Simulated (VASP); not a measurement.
Here is a VASP 6.6.1 calculation.

File INCAR:

```
PREC = Accurate ; ENCUT = 520
EDIFF = 1E-7 ; ISMEAR = -1
SIGMA = 0.2499 ; LREAL = Auto
LASPH = True ; NELM = 100
ALGO = Normal ; ISIF = 2
LWAVE = False ; LCHARG = False
GGA = PE ; ISYM = 0
NBANDS = 134
```

KPOINTS

```
Automatic mesh
0
Gamma
  1 1 1
  0.25 0.25 0.25
```

Contents of POSCAR:

```
HfTi9
1.0
    7.2123050000      0.3730170000      0.2320640000
    0.3730170000      7.2034180000     -0.0335060000
    0.2320640000     -0.0335060000      7.4116840000
Ti Hf
18 2
Direct
    0.5268730567      0.3887968663      0.5983391573
    0.8524166533      0.6796407648      0.7075873479
    0.0751566845      0.6020592455      0.1425155790
    0.7114886888      0.4129254537      0.8727995647
   -0.0830241319      0.9461274000      0.3467955267
    0.9187386635      0.0880297579      0.9310058761
    0.5829618615      0.0529130986      0.7958828850
    0.4942125658      0.8354930900      0.4348072701
    0.4096427818      0.4968403581      0.1110099662
    0.0262320221      0.3065023288      0.1652952499
    0.1926189714      0.3380808882      0.8540890045
    0.6932611588      0.7989887398      0.0959549758
    0.1644308788      0.9246351327      0.6672199378
    0.7625766422      0.4613411360      0.2934129558
    0.4207342961      0.6910142004      0.8241859526
    0.6054960042      0.2132415383      0.1865408787
    0.2180735411      0.5461603443      0.4990865275
    0.9086880430      0.2884910998      0.5407111799
    0.2978000343      0.9557897621      0.0508760256
    0.2629271731      0.1626503113      0.4453974063
```

Potentials or basis: VASP PAW PBE potentials, release 64 (Ti_sv, Hf_pv).

Launch:

```bash
$ cat potpaw_PBE.64/Ti_sv/POTCAR potpaw_PBE.64/Hf_pv/POTCAR > POTCAR
$ mpirun -np 1 vasp_std > vasp.out
```

Estimate the band gap on the k mesh.

0.06 eV.

Predict the largest force.

3.878 eV/Å.

Predict the pressure.

0.4 GPa.

Forces on the atoms (eV/Å):
```
Ti  -0.227 -0.022 -0.716
Ti   0.202  0.741 -0.559
Ti  -0.283  3.583 -0.699
Ti   1.011 -0.023  1.567
Ti  -0.038  0.112  0.244
Ti  -0.336 -1.140 -0.097
Ti  -0.086 -0.259 -0.768
Ti   0.436 -0.868  0.339
Ti   0.051  0.140  1.089
Ti   1.026 -2.599  0.051
Ti   0.696 -0.164 -1.941
Ti  -0.179  0.077 -0.863
Ti  -0.449 -0.825  0.507
Ti  -1.576  3.434  0.874
Ti   0.349 -0.170 -1.480
Ti  -0.132 -3.289  0.119
Ti  -0.680  0.558 -0.503
Ti   0.237 -0.797  1.797
Hf  -1.048  0.650  1.928
Hf   1.027  0.861 -0.887
```

Caveat: the k points lie up to 0.88 Å⁻¹ apart; spin-orbit coupling is left out, which moves the levels of the heavy elements.

Timing: the PBE single point behind this (20 atoms in its input) took 11 min (wall time) on one MPI rank of AMD EPYC 7R13. The host was shared with other jobs.

A closer look at the VASP input:

There is a warning in the output of the VASP run above:

```
Your highest band is occupied at some k-points! Unless you are
performing a calculation for an insulator or semiconductor, without
unoccupied bands, you have included TOO FEW BANDS!! Please increase
the parameter NBANDS in file INCAR to ensure that the highest band
is unoccupied at all k-points. It is always recommended to include
a few unoccupied bands to accelerate the convergence of
molecular-dynamics runs (even for insulators or semiconductors),
since the presence of unoccupied bands improves wavefunction
prediction and helps to suppress 'band-crossings'.
```

With 134 bands the highest one wasn't always empty. A run without an empty band can't tell whether further states should be occupied, and if they should, its results are off.

So the calculation was run again with this line in the INCAR, all else as before:

```
NBANDS = 188
```

The warning no longer appears.

|  | first run | second run |
| --- | --- | --- |
| energy per atom, σ → 0 (eV) | -7.5752 | -7.5717 |
| largest force on an atom (eV/Å) | 3.878 | 3.875 |

With the change the energy per atom rises by 0.0035 eV. As far as this setting goes, the second run's values are the better ones. The other settings and the input cell are as before, and weren't tested.

Both runs used VASP 6.6.1, the later one in a build with local bug fixes that don't change this comparison. The second took 210 s on one core of an Intel Xeon 6975P-C, on a shared host.
